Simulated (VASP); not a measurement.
A run of VASP 6.6.1:

Contents of INCAR:

```
SYSTEM = Al9O
  PREC = Accurate
  ENCUT = 520
  EDIFF = 1E-6
  ISMEAR = 0
  SIGMA = 0.1
  LREAL = .False.
  LASPH = .True.
  NELM = 100
  ALGO = Fast
  ISIF = 2
  LWAVE = .False.
  LCHARG = .False.
  LDIPOL = .True.
  IDIPOL = 3
  DIPOL = 0.5 0.5 0.421
  GGA = PE
  IBRION = 2
  NSW = 36
  EDIFFG = -0.025
  KPAR = 4
```

Contents of KPOINTS:

```
regular mesh
0
Gamma
  9 9 1
  0 0 0
```

File POSCAR:

```
Al9O
1.0
    2.8535431553      0.0000000000      0.0000000000
   -1.4267715777      2.4712408633      0.0000000000
    0.0000000000      0.0000000000     34.2605581409
Al O
9 1
Selective dynamics
Direct
    0.3333333333      0.6666666667      0.1167523303  F F F
    0.0000000000      0.0000000000      0.1852090272  F F F
    0.6666666667      0.3333333333      0.2536657241  F F F
    0.0000000000      0.0000000000      0.3221224210  F F F
    0.3333333333      0.6666666667      0.3899858410  F F F
    0.0000000000      0.0000000000      0.4578168561  F F F
    0.6666666667      0.3333333333      0.5268325031  F F F
    0.0000000000      0.0000000000      0.5950901736  F F F
    0.3333333333      0.6666666667      0.6643370504  F F F
    0.5000000000      1.3333333333      0.6953937289  F F T
```

Potentials or basis: VASP PAW PBE potentials, release 64 (Al, O).

Run with:

```bash
$ cat potpaw_PBE.64/Al/POTCAR potpaw_PBE.64/O/POTCAR > POTCAR
$ mpirun -np 4 vasp_std > vasp.out
```

Hardware: 4 MPI ranks on Oxide Virtual Turin-like Processor (shared host).

Estimate the wall time of this run.

Wall time 7.4 min on 4 MPI ranks on Oxide Virtual Turin-like Processor, on a shared host, peak memory 0.49 GiB a rank. Counts: scf iterations 61, k points 41, ion steps 3.

A second look at the settings:

There is a warning in the output of the VASP run above:

```
Your highest band is occupied at some k-points! Unless you are
performing a calculation for an insulator or semiconductor, without
unoccupied bands, you have included TOO FEW BANDS!! Please increase
the parameter NBANDS in file INCAR to ensure that the highest band
is unoccupied at all k-points. It is always recommended to include
a few unoccupied bands to accelerate the convergence of
molecular-dynamics runs (even for insulators or semiconductors),
since the presence of unoccupied bands improves wavefunction
prediction and helps to suppress 'band-crossings'.
```

With 22 bands the highest one wasn't always empty. A run without an empty band can't tell whether further states should be occupied, and if they should, its results are off.

So the calculation was run again with this line in the INCAR, all else as before:

```
NBANDS = 31
```

The warning no longer appears.

|  | first run | second run |
| --- | --- | --- |
| pressure (GPa) | 0.98 | 0.98 |

Here the values hardly move, which could only be known by checking.

Both runs used VASP 6.6.1, the later one in a build with local bug fixes. The second took 42 min on one core of an Intel Xeon Platinum 8375C, on a shared host.
